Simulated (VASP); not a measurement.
Runs of VASP 6.6.1 on Si3As. The structure is that of space group Fm-3m (No. 225), or close to it. The cells are those of the table. 

```csv
task,cell,k mesh,gap on the mesh (eV),pressure (GPa),relaxed volume (Å³/atom)
single point,"a = 4.729 Å, angles 60.0°, 4 atoms",6 × 6 × 6,none,-8.9,-
relaxation of cell and atoms,"relaxed from a = 4.441 Å, angles 60.0°, 4 atoms",6 × 6 × 6,-,0.0,(a)
relaxation of cell and atoms,"relaxed from a = 4.729 Å, angles 60.0°, 4 atoms",4 × 4 × 4,-,-0.1,15.56
single point,"a = 4.441 Å, angles 60.0°, 4 atoms",4 × 4 × 4,none,0.3,-
```

Alike in all rows: level PBE; potentials or basis VASP PAW PBE potentials, release 64 (Si, As); no spin polarisation; cutoff (eV) 500; smearing gaussian 0.1 eV.

Task: Estimate the missing entries.

Result: (a) 16.07.

Caveats: some runs use coarse meshes; an odd number of electrons without spin polarisation forces a metal (at least some runs); a magnetic or distorted state may lie lower (at least some runs); the highest band isn't always empty, so the run may have too few bands (at least some runs); the cell stands under tension (at least some runs); the volume moved by over 15 % at a fixed basis, so the end points are rough (at least some runs).

A k mesh can miss the band edges, and the runs leave out spin-orbit coupling on As.

A gap of «none» marks levels without a gap at the run's occupations.

Wall-clock times with 4 atoms in the input: PBE single point (2 runs), 7.4 to 28 s each; PBE cell relaxation (2 runs), 30 to 37 s each. They ran on one MPI rank of Intel Xeon (Emerald Rapids) or Intel Xeon 8481C. Launch command: `mpirun -np 1 vasp_std > vasp.out`. Each time covers all that its run computed. The hosts were shared with other jobs.

Follow-up:

There is a warning in the output of some of the VASP runs behind these results:

```
Your highest band is occupied at some k-points! Unless you are
performing a calculation for an insulator or semiconductor, without
unoccupied bands, you have included TOO FEW BANDS!! Please increase
the parameter NBANDS in file INCAR to ensure that the highest band
is unoccupied at all k-points. It is always recommended to include
a few unoccupied bands to accelerate the convergence of
molecular-dynamics runs (even for insulators or semiconductors),
since the presence of unoccupied bands improves wavefunction
prediction and helps to suppress 'band-crossings'.
```

With so few bands the highest one wasn't always empty. A run without an empty band can't tell whether further states should be occupied, and if they should, its results are off.

Each run in the table below was done again with the change shown and all else as before. The warning no longer appears. No other runs are compared here.

| run | change | quantity | first run | second run |
| --- | --- | --- | --- | --- |
| Si3As, PBE, 4×4×4 mesh | NBANDS default → 18 | relaxed volume per atom (Å³) | 15.56 | 15.47 |
| Si3As, PBE, 6×6×6 mesh | NBANDS default → 18 | relaxed volume per atom (Å³) | 16.07 | 16.11 |

As far as this setting goes, the second runs' values are the better ones. But at least one second run ends far from its input cell, whose plane waves it kept, so it should be relaxed again from there. The other settings and the input cells are as before, and weren't tested. What the text above works out from the first values needs another look.

All runs used VASP 6.6.1, the later ones in a build with local bug fixes. The second runs took 22 s to 30 s each on one core of an Intel Xeon, on a shared host.
